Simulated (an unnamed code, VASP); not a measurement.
# PtSeS: VASP beside the unnamed code, part 2 of 3

One calculation is typed for both programs; each brings its own data sets. How far apart do they land? The cell is taken from a series of runs on this material, whose earlier steps may have relaxed, scaled, displaced or heated it; both programs get it as it stands.

VASP 6.6.1 and the unnamed code.

So far: Set-up; the unnamed code: zone-centre phonons, PBEsol, pair 1.

## 3. VASP: zone-centre phonons, PBEsol, pair 1

Level of this step: PBEsol; plane waves and PAW (Pt, S, Se) (VASP).

The same cell, functional and mesh now go to VASP, with its own data sets.

Lines of VASP's logs that name or quote its potential files are left out.

File INCAR:

```
SYSTEM = PtSeS
PREC = Accurate
ENCUT = 500
EDIFF = 1E-08
NELM = 120
ISMEAR = 0
SIGMA = 0.01
LREAL = .FALSE.
ALGO = Normal
GGA = PS
NBANDS = 17
LASPH = .TRUE.
LORBIT = 11
LWAVE = .FALSE.
LCHARG = .FALSE.
ISIF = 2
LDIPOL = .TRUE.
IDIPOL = 3
DIPOL = 0.5 0.5 0.332
LVHAR = .TRUE.
IBRION = 8
GGA_COMPAT = .FALSE.
EFERMI = MIDGAP
NELMDL = -8
KPAR = 2
```

File POSCAR:

```
PtSeS
1.0
    3.6521414774      0.0000000000      0.0000000000
   -1.8260707387      3.1628472976      0.0000000000
    0.0000000000      0.0000000000     30.0000000000
Pt S Se
1 1 1
Direct
    0.0000000000      0.0000000000      0.3336558829
    0.3333333333      0.6666666667      0.3727594979
    0.6666666667      0.3333333333      0.2902512859
```

File KPOINTS:

```
Automatic mesh
0
Gamma
9 9 1
0 0 0
```

The projector-augmented-wave data sets are Pt, S and Se (PBE family, release 64).

On the command line:

```
> mpirun -np 2 vasp_std
```

Numbers of over 12 decimals in the logs are rounded to 6 here.

Output:

```text
[banner, memory and clock lines left out]
running    2 mpi-ranks, on    1 nodes
 distrk:  each k-point on    1 cores,    2 groups
 distr:  one band on    1 cores,    1 groups

 POSCAR found type information on POSCAR PtS Se
 POSCAR found :  3 types and       3 ions
|                                                                             |
|               ----> ADVICE to this user running VASP <----                  |
|                                                                             |
|     You enforced a specific xc type in the INCAR file but a different       |
|     [... a line on the potential file left out ...]
|     I HOPE YOU KNOW WHAT YOU ARE DOING!                                     |
|                                                                             |

 LDA part: xc-table for (Slater+PW92), standard interpolation
 POSCAR, INCAR and KPOINTS ok, starting setup
 FFT: planning ... GRIDC
 FFT: planning ... GRID_SOFT
 FFT: planning ... GRID
 WAVECAR not read
 entering main loop
       N       E                     dE             d eps       ncg     rms          rms(c)
DAV:   1     0.174774306754E+03    0.17477E+03   -0.65287E+03   408   0.867E+02
DAV:   2     0.290336847413E+01   -0.17187E+03   -0.16261E+03   669   0.159E+02
DAV:   3    -0.171273208282E+02   -0.20031E+02   -0.19930E+02   536   0.704E+01
DAV:   4    -0.174642428246E+02   -0.33692E+00   -0.33644E+00   579   0.110E+01
DAV:   5    -0.174710355416E+02   -0.67927E-02   -0.67894E-02   566   0.146E+00
DAV:   6    -0.174712729519E+02   -0.23741E-03   -0.23740E-03   597   0.265E-01
DAV:   7    -0.174712809220E+02   -0.79701E-05   -0.79700E-05   598   0.432E-02
DAV:   8    -0.174712813716E+02   -0.44955E-06   -0.44946E-06   620   0.938E-03    0.153E+01
DAV:   9    -0.165383126005E+02    0.93297E+00   -0.62686E+00   535   0.231E+01    0.860E+00
DAV:  10    -0.163855040761E+02    0.15281E+00   -0.18583E+00   493   0.134E+01    0.382E+00
DAV:  11    -0.163023241533E+02    0.83180E-01   -0.18430E-01   539   0.435E+00    0.844E-01
DAV:  12    -0.162992094842E+02    0.31147E-02   -0.36612E-02   587   0.153E+00    0.230E-01
DAV:  13    -0.162992927670E+02   -0.83283E-04   -0.25409E-03   538   0.399E-01    0.145E-01
DAV:  14    -0.162993873341E+02   -0.94567E-04   -0.44715E-04   588   0.118E-01    0.611E-02
[...]
DAV:  25    -0.162994337057E+02   -0.71230E-06   -0.10346E-08   458   0.519E-04    0.141E-04
DAV:  26    -0.162994339426E+02   -0.23692E-06   -0.83666E-10   461   0.156E-04    0.108E-04
DAV:  27    -0.162994342516E+02   -0.30899E-06   -0.54483E-09   434   0.244E-04    0.427E-05
DAV:  28    -0.162994343726E+02   -0.12099E-06   -0.54992E-10   451   0.969E-05    0.659E-05
DAV:  29    -0.162994344359E+02   -0.63246E-07   -0.12061E-10   434   0.735E-05    0.139E-05
DAV:  30    -0.162994344626E+02   -0.26728E-07    0.30514E-10   408   0.381E-05    0.527E-06
DAV:  31    -0.162994344760E+02   -0.13393E-07    0.37560E-10   408   0.215E-05    0.335E-06
DAV:  32    -0.162994344805E+02   -0.45416E-08    0.38511E-10   404   0.134E-05
   1 F= -.16299434E+02 E0= -.16299434E+02  d E =0.000000E+00
 Linear response reoptimize wavefunctions to high precision
DAV:   1    -0.162994344831E+02   -0.25648E-08    0.41135E-10   409   0.923E-06
DAV:   2    -0.162994344831E+02   -0.90949E-12    0.41491E-10   469   0.209E-06
 Linear response DOF=           6
 Linear response progress:
  Degree of freedom:   1/  6
       N       E                     dE             d eps       ncg     rms          rms(c)
RMM:   1    -0.253254676619E+00   -0.25325E+00   -0.25495E-01  2540   0.335E+00
RMM:   2    -0.244774827319E+00    0.84798E-02   -0.82942E-03  2162   0.549E-01    0.227E-01
RMM:   3    -0.244468708277E+00    0.30612E-03   -0.55442E-04  2156   0.141E-01    0.137E-01
RMM:   4    -0.244957927566E+00   -0.48922E-03   -0.91522E-04  2246   0.164E-01    0.253E-02
RMM:   5    -0.244924029422E+00    0.33898E-04   -0.68222E-05  2257   0.518E-02    0.101E-02
[...]
RMM:   6    -0.275771309278E+00   -0.31084E-03   -0.46868E-05   736   0.383E-02    0.160E-02
RMM:   7    -0.275827713162E+00   -0.56404E-04   -0.12903E-05   740   0.195E-02    0.721E-03
RMM:   8    -0.275850398263E+00   -0.22685E-04   -0.28684E-06   734   0.829E-03    0.376E-03
RMM:   9    -0.275893537818E+00   -0.43140E-04   -0.38825E-06   727   0.744E-03    0.169E-03
RMM:  10    -0.275942723418E+00   -0.49186E-04   -0.23335E-06   745   0.472E-03    0.847E-04
RMM:  11    -0.275973504370E+00   -0.30781E-04   -0.15781E-06   745   0.317E-03    0.429E-04
RMM:  12    -0.275978795138E+00   -0.52908E-05   -0.53274E-07   774   0.211E-03    0.177E-04
RMM:  13    -0.275979858526E+00   -0.10634E-05   -0.45968E-07   770   0.655E-04    0.123E-04
RMM:  14    -0.275978740898E+00    0.11176E-05    0.37676E-07   790   0.734E-04    0.632E-05
RMM:  15    -0.275977807707E+00    0.93319E-06    0.47648E-07   771   0.207E-04    0.418E-05
RMM:  16    -0.275975886361E+00    0.19213E-05    0.60592E-07   787   0.263E-04    0.276E-05
RMM:  17    -0.275975096679E+00    0.78968E-06    0.29265E-07   761   0.655E-05    0.146E-05
RMM:  18    -0.275973989835E+00    0.11068E-05    0.88961E-08   768   0.764E-05    0.598E-06
RMM:  19    -0.275973742965E+00    0.24687E-06    0.14491E-07   755   0.397E-05    0.287E-06
[...]
RMM:  10    -0.979457851420E-01    0.56778E-07   -0.13896E-08  2455   0.833E-05    0.106E-05
RMM:  11    -0.979458807678E-01   -0.95626E-07   -0.52191E-08  2669   0.263E-05    0.634E-06
RMM:  12    -0.979459213139E-01   -0.40546E-07    0.62952E-08  2501   0.190E-05    0.312E-06
RMM:  13    -0.979459306946E-01   -0.93806E-08    0.65729E-08  2549   0.168E-05    0.850E-07
 first order change of Fermi-energy   0.25975E-03
 force on displaced ion       2 direction 1 :  -8.429  -0.000   0.001
 Linear response progress:
  Degree of freedom:   4/  6
       N       E                     dE             d eps       ncg     rms          rms(c)
RMM:   1    -0.144426505311E+00   -0.14443E+00   -0.15431E-02  1040   0.196E+00
RMM:   2    -0.134824458733E+00    0.96020E-02   -0.44489E-03   724   0.436E-01    0.297E-01
RMM:   3    -0.132787480538E+00    0.20370E-02   -0.14582E-02   742   0.443E-01    0.242E-01
[... 7 lines left out ...]
RMM:  11    -0.131338715583E+00   -0.19813E-04   -0.54891E-07   745   0.201E-03    0.287E-04
RMM:  12    -0.131342863304E+00   -0.41477E-05   -0.15053E-06   762   0.107E-03    0.156E-04
RMM:  13    -0.131347056414E+00   -0.41931E-05   -0.13769E-06   767   0.990E-04    0.774E-05
RMM:  14    -0.131346655158E+00    0.40126E-06   -0.10053E-06   776   0.369E-04    0.520E-05
RMM:  15    -0.131346059182E+00    0.59598E-06   -0.66272E-07   786   0.285E-04    0.329E-05
RMM:  16    -0.131344860175E+00    0.11990E-05    0.41992E-07   784   0.158E-04    0.170E-05
RMM:  17    -0.131343750056E+00    0.11101E-05   -0.13519E-07   776   0.939E-05    0.131E-05
RMM:  18    -0.131343404697E+00    0.34536E-06    0.11683E-07   765   0.399E-05    0.503E-06
RMM:  19    -0.131343126257E+00    0.27844E-06   -0.71834E-08   765   0.434E-05    0.236E-06
RMM:  20    -0.131343132177E+00   -0.59195E-08   -0.29832E-08   713   0.185E-05    0.116E-06
 first order change of Fermi-energy  -0.10438E+01
 force on displaced ion       2 direction 3 :   0.000  -0.000 -10.493
 Linear response progress:
  Degree of freedom:   5/  6
       N       E                     dE             d eps       ncg     rms          rms(c)
RMM:   1    -0.752106860212E-01   -0.75211E-01    0.56445E-02  3408   0.149E+00
RMM:   2    -0.744777183726E-01    0.73297E-03   -0.25210E-03  2229   0.250E-01    0.113E-01
RMM:   3    -0.744676178662E-01    0.10101E-04   -0.10420E-04  2321   0.542E-02    0.645E-02
RMM:   4    -0.745085224397E-01   -0.40905E-04   -0.40272E-05  2416   0.351E-02    0.601E-03
RMM:   5    -0.744956695721E-01    0.12853E-04   -0.20598E-06  2512   0.624E-03    0.230E-03
RMM:   6    -0.744876736238E-01    0.79959E-05   -0.33451E-08  2499   0.233E-03    0.388E-04
RMM:   7    -0.744889242987E-01   -0.12507E-05    0.25831E-08  2543   0.677E-04    0.144E-04
RMM:   8    -0.744892415677E-01   -0.31727E-06    0.63375E-08  2578   0.228E-04    0.688E-05
RMM:   9    -0.744892285623E-01    0.13005E-07   -0.24690E-08  2550   0.806E-05    0.367E-05
RMM:  10    -0.744891959803E-01    0.32582E-07   -0.16665E-08  2447   0.695E-05    0.840E-06
RMM:  11    -0.744892092099E-01   -0.13230E-07   -0.24082E-08  2646   0.237E-05    0.456E-06
RMM:  12    -0.744892231193E-01   -0.13909E-07   -0.12205E-08  2564   0.134E-05    0.232E-06
RMM:  13    -0.744892333571E-01   -0.10238E-07   -0.16898E-08  2518   0.119E-05    0.677E-07
RMM:  14    -0.744892335235E-01   -0.16637E-09   -0.13583E-08  2370   0.981E-06    0.337E-07
 first order change of Fermi-energy   0.23684E-03
 force on displaced ion       3 direction 1 :  -9.403  -0.000  -0.001
 Linear response progress:
  Degree of freedom:   6/  6
       N       E                     dE             d eps       ncg     rms          rms(c)
RMM:   1    -0.117111908727E+00   -0.11711E+00    0.49841E-02  1073   0.153E+00
RMM:   2    -0.112196058038E+00    0.49159E-02   -0.43582E-03   729   0.378E-01    0.246E-01
RMM:   3    -0.110308824032E+00    0.18872E-02   -0.12882E-02   751   0.421E-01    0.218E-01
RMM:   4    -0.108590022368E+00    0.17188E-02   -0.14177E-03   718   0.170E-01    0.945E-02
RMM:   5    -0.108542513944E+00    0.47508E-04   -0.36691E-04   731   0.825E-02    0.262E-02
RMM:   6    -0.108692935451E+00   -0.15042E-03   -0.12634E-05   739   0.190E-02    0.102E-02
RMM:   7    -0.108778551681E+00   -0.85616E-04   -0.35529E-06   744   0.940E-03    0.411E-03
RMM:   8    -0.108815156347E+00   -0.36605E-04   -0.91328E-07   733   0.449E-03    0.242E-03
RMM:   9    -0.108863750652E+00   -0.48594E-04   -0.10517E-06   726   0.360E-03    0.118E-03
RMM:  10    -0.108920899163E+00   -0.57149E-04   -0.12987E-06   731   0.368E-03    0.808E-04
RMM:  11    -0.108945889114E+00   -0.24990E-04   -0.89876E-07   768   0.262E-03    0.389E-04
RMM:  12    -0.108947841320E+00   -0.19522E-05    0.12544E-06   763   0.673E-04    0.200E-04
RMM:  13    -0.108952815596E+00   -0.49743E-05    0.41002E-08   768   0.100E-03    0.119E-04
RMM:  14    -0.108951800674E+00    0.10149E-05   -0.16588E-06   787   0.437E-04    0.638E-05
[...]
RMM:  19    -0.108948299915E+00    0.14405E-06   -0.50467E-08   757   0.311E-05    0.348E-06
RMM:  20    -0.108948197840E+00    0.10207E-06    0.12788E-08   747   0.290E-05    0.170E-06
RMM:  21    -0.108948222392E+00   -0.24552E-07    0.41519E-09   708   0.177E-05    0.850E-07
RMM:  22    -0.108948260982E+00   -0.38589E-07   -0.13736E-08   719   0.160E-05    0.753E-07
RMM:  23    -0.108948299264E+00   -0.38282E-07   -0.98168E-09   716   0.150E-05    0.474E-07
RMM:  24    -0.108948334259E+00   -0.34995E-07   -0.22537E-08   724   0.146E-05    0.247E-07
RMM:  25    -0.108948348353E+00   -0.14095E-07   -0.14800E-08   668   0.143E-05    0.155E-07
RMM:  26    -0.108948349611E+00   -0.12573E-08   -0.16643E-08   664   0.142E-05    0.966E-08
 first order change of Fermi-energy  -0.25930E+00
 force on displaced ion       3 direction 3 :   0.000  -0.000 -10.905
 Linear response finished
```

Hardware: 2 MPI ranks of AMD EPYC 7R43 (Zen 3), shared host.

OUTCAR, selected parts (step 3):

```text
ion  position               nearest neighbor table
   1  0.000  0.000  0.334-   2 2.41   2 2.41   2 2.41   3 2.48   3 2.48   3 2.48
   2  0.333  0.667  0.373-   1 2.41   1 2.41   1 2.41
   3  0.667  0.333  0.290-   1 2.48   1 2.48   1 2.48

  LATTYP: Found a hexagonal cell.
 ALAT       =     3.6521414774
 C/A-ratio  =     8.2143586676

 Subroutine GETGRP returns: Found  6 space group operations
 (whereof  6 operations were pure point group operations)

The static configuration has the point symmetry C_3v.

 Found     12 irreducible k-points:

   k-points           NKPTS =     12   k-points in BZ     NKDIM =     12   number of bands    NBANDS=     17

   dimension x,y,z NGX =    28 NGY =   28 NGZ =  224
   dimension x,y,z NGXF=    56 NGYF=   56 NGZF=  448

   ENCUT  =  500.0 eV  36.75 Ry    6.06 a.u.   6.66  6.66 54.70*2*pi/ulx,y,z

   NELECT =      22.0000    total number of electrons

 k-points in reciprocal lattice and weights: Automatic mesh
   0.00000000  0.00000000  0.00000000       0.012
   0.11111111 -0.00000000  0.00000000       0.074
   0.22222222  0.00000000  0.00000000       0.074
   0.33333333 -0.00000000  0.00000000       0.074
   0.44444444  0.00000000  0.00000000       0.074
   0.11111111  0.11111111  0.00000000       0.074
   0.22222222  0.11111111  0.00000000       0.148
   0.33333333  0.11111111  0.00000000       0.148
   0.44444444  0.11111111  0.00000000       0.074
   0.22222222  0.22222222  0.00000000       0.074
   0.33333333  0.22222222  0.00000000       0.148
   0.33333333  0.33333333  0.00000000       0.025

 dipolmoment           0.000000      0.000000      0.044077 electrons x Angstroem

 average (electrostatic) potential at core
       1 -78.0472       2 -95.2897       3 -61.9960

  Total       -0.7568451     -0.7568451     -0.0260689      0.0000000      0.0000000      0.0000000
  in kB       -3.4992143     -3.4992143     -0.1205274      0.0000000      0.0000000      0.0000000
  external PRESSURE =      -2.3729853 kB  Pullay stress =       0.0000000 kB

  energy-cutoff  :      500.00
  volume of cell :      346.53
      direct lattice vectors                 reciprocal lattice vectors
     3.652141477  0.000000000  0.000000000     0.273811956  0.158085406  0.000000000
    -1.826070739  3.162847298  0.000000000     0.000000000  0.316170813  0.000000000
     0.000000000  0.000000000 30.000000000     0.000000000  0.000000000  0.033333333

 POSITION                                       TOTAL-FORCE (eV/Angst)
 -----------------------------------------------------------------------------------
      0.00000      0.00000     10.00968         0.000000      0.000000      0.022560
     -0.00000      2.10856     11.18278         0.000000      0.000000     -0.013923
      1.82607      1.05428      8.70754        -0.000000     -0.000000     -0.008638
 -----------------------------------------------------------------------------------
    total drift:                               -0.000000     -0.000000      0.000040

 Eigenvectors and eigenvalues of the dynamical matrix
 ----------------------------------------------------

   1 f  =    9.519201 THz    59.810903 2PiTHz  317.526364 cm-1    39.368234 meV
             X         Y         Z           dx          dy          dz
      0.000000  0.000000 10.009676    -0.000000   -0.000000    0.363702
     -0.000000  2.108565 11.182785     0.000000    0.000000   -0.931452
      1.826071  1.054282  8.707539     0.000000    0.000000    0.010844

   2 f  =    8.652601 THz    54.365895 2PiTHz  288.619700 cm-1    35.784266 meV
             X         Y         Z           dx          dy          dz
      0.000000  0.000000 10.009676     0.418816   -0.000002    0.000000
     -0.000000  2.108565 11.182785    -0.904347    0.000003   -0.000000
      1.826071  1.054282  8.707539    -0.082158    0.000000    0.000000

   3 f  =    8.652601 THz    54.365895 2PiTHz  288.619700 cm-1    35.784266 meV
             X         Y         Z           dx          dy          dz
      0.000000  0.000000 10.009676    -0.000002   -0.418816   -0.000000
     -0.000000  2.108565 11.182785     0.000003    0.904347    0.000000
      1.826071  1.054282  8.707539     0.000000    0.082158   -0.000000

   4 f  =    6.714001 THz    42.185312 2PiTHz  223.954966 cm-1    27.766864 meV
             X         Y         Z           dx          dy          dz
      0.000000  0.000000 10.009676    -0.000000   -0.000000    0.470404
     -0.000000  2.108565 11.182785    -0.000000   -0.000000    0.173605
      1.826071  1.054282  8.707539     0.000000    0.000000   -0.865206

   5 f  =    6.236724 THz    39.186495 2PiTHz  208.034731 cm-1    25.793008 meV
             X         Y         Z           dx          dy          dz
      0.000000  0.000000 10.009676     0.432770    0.000002    0.000000
     -0.000000  2.108565 11.182785     0.278322    0.000001   -0.000000
      1.826071  1.054282  8.707539    -0.857465   -0.000004   -0.000000

   6 f  =    6.236724 THz    39.186495 2PiTHz  208.034731 cm-1    25.793008 meV
             X         Y         Z           dx          dy          dz
      0.000000  0.000000 10.009676     0.000002   -0.432770   -0.000000
     -0.000000  2.108565 11.182785     0.000001   -0.278322    0.000000
      1.826071  1.054282  8.707539    -0.000004    0.857465    0.000000

   7 f/i=    0.000830 THz     0.005217 2PiTHz    0.027698 cm-1     0.003434 meV
             X         Y         Z           dx          dy          dz
      0.000000  0.000000 10.009676    -0.769627    0.212077    0.000000
     -0.000000  2.108565 11.182785    -0.311938    0.085957    0.000000
      1.826071  1.054282  8.707539    -0.489689    0.134937    0.000000

   8 f/i=    0.000830 THz     0.005217 2PiTHz    0.027698 cm-1     0.003434 meV
             X         Y         Z           dx          dy          dz
      0.000000  0.000000 10.009676     0.212077    0.769627    0.000000
     -0.000000  2.108565 11.182785     0.085957    0.311938    0.000000
      1.826071  1.054282  8.707539     0.134937    0.489689    0.000000

   9 f/i=    0.074438 THz     0.467708 2PiTHz    2.482987 cm-1     0.307851 meV
             X         Y         Z           dx          dy          dz
      0.000000  0.000000 10.009676     0.000000    0.000000   -0.804015
     -0.000000  2.108565 11.182785     0.000000    0.000000   -0.319778
      1.826071  1.054282  8.707539     0.000000    0.000000   -0.501300

 ELASTIC MODULI CONTR FROM IONIC RELAXATION (kBar)
 Direction    XX          YY          ZZ          XY          YZ          ZX
 --------------------------------------------------------------------------------
 XX        -167.6291    -92.7860   -150.9183      0.0000     72.8527     -0.0000
 YY         -92.7860   -167.6291   -150.9183     -0.0000    -72.8527      0.0000
 ZZ        -150.9183   -150.9183   -175.5168     -0.0000     -0.0000      0.0000
 XY           0.0000     -0.0000     -0.0000    -37.4215     -0.0000     68.4505
 YZ          72.8527    -72.8527     -0.0000     -0.0000   -143.2621      0.0000
 ZX          -0.0000      0.0000      0.0000     68.4505      0.0000   -126.2842
 --------------------------------------------------------------------------------

 vacuum level on the upper side and lower side of the slab         2.282         1.592
```

The gap is read on the k-mesh alone, so it is an upper bound where the band edges lie off the mesh. Energies printed during the response cycles are not total energies of the cell. The PAW data sets were made with PBE, which is usual practice but a small mismatch for other functionals.

## 4. Side by side

Known differences besides the potentials themselves: fixed occupations in the unnamed code, narrow Gaussian smearing in VASP; the unnamed code cuts the interaction across the vacuum, VASP repeats the sheet with a dipole correction (LDIPOL); the data sets hold 40 valence electrons in the unnamed code (on its PAW soft_1 files) and 22 in VASP; the cutoff is 420 eV in the unnamed code and 500 eV in VASP; the unnamed code makes its cores anew for this functional, VASP keeps those of its PBE data sets. Total energies have different zeros and are not compared.

Both answers:

| quantity | unnamed code | VASP | difference |
| --- | --- | --- | --- |
| optical mode 1 to 2 (cm⁻¹) | 207.4 | 208.0 | -0.32 % |
| optical mode 3 (cm⁻¹) | 223.1 | 224.0 | -0.39 % |
| optical mode 4 to 5 (cm⁻¹) | 288.6 | 288.6 | +0.00 % |
| optical mode 6 (cm⁻¹) | 316.1 | 317.5 | -0.43 % |

Modes are paired by rising frequency, not by their patterns, so a pair may set unlike modes beside each other; they are those without the splitting of longitudinal modes. Where the cell holds vacuum, a pressure given here is an average over it and none of the material.

## Rerun: the dipole correction in a response run

The input of VASP's phonon run in step 3 combines linear response (IBRION = 8) with the dipole correction (LDIPOL). VASP doesn't warn of that, but in this version the combination can spoil the modes that move atoms along the normal.

The rerun leaves the dipole correction out. Changes to INCAR:

```diff
-LDIPOL = .TRUE.
-IDIPOL = 3
-DIPOL = 0.5 0.5 0.332
-LVHAR = .TRUE.
```

VASP rounds the bands to 20 for these ranks. The runs of the test:

| run | LDIPOL |
| --- | --- |
| first run | on |
| rerun | off |
| finite displacements | on |

The modes in cm⁻¹, with imaginary ones negative and each column sorted, so that a row need not be the same vibration throughout:

| no. | first run | rerun | finite displacements | unnamed code, unchanged |
| --- | --- | --- | --- | --- |
| 1 | -2.5 | 0.0 | -0.1 | 0.0 |
| 2 | 0.0 | 0.0 | -0.1 | 0.0 |
| 3 | 0.0 | 0.0 | 0.0 | 0.0 |
| 4 | 208.0 | 208.0 | 208.0 | 207.4 |
| 5 | 208.0 | 208.0 | 208.0 | 207.4 |
| 6 | 224.0 | 224.0 | 223.9 | 223.1 |
| 7 | 288.6 | 288.6 | 288.6 | 288.6 |
| 8 | 288.6 | 288.6 | 288.6 | 288.6 |
| 9 | 317.5 | 316.4 | 316.5 | 316.1 |

Finite displacements (IBRION = 6) are an independent check, and do work with the dipole correction. Row by row, the rerun and that check differ by at most 0.1 cm⁻¹. The first run was on 2 MPI ranks of AMD EPYC 7R43 (Zen 3), shared host. The new runs used another build of VASP 6.6.1, on 8 MPI ranks of AMD EPYC (Zen 3) in a virtual machine, shared host.

Row by row, the first run and the rerun differ by at most 2.5 cm⁻¹. Row by row, the rerun and the unnamed code differ by at most 0.9 cm⁻¹. The other numbers above are still those of the first settings.

(Part 2 of 3 ends here.)

[Lines on the potential files, build, host, timing and source positions are cut from VASP's logs without a mark.]

[Logs are printed without paths, hosts, clocks, repeated set-up lines and the standing remarks that a program may print on its own settings, such as how far it seeks lower states.]

[Hosts, paths, dates, database ids (printed as entryN), source tags and the programs' standing remarks are cut or masked in the printed files.]

[VASP runs that did not converge can be left out without a line of their own.]
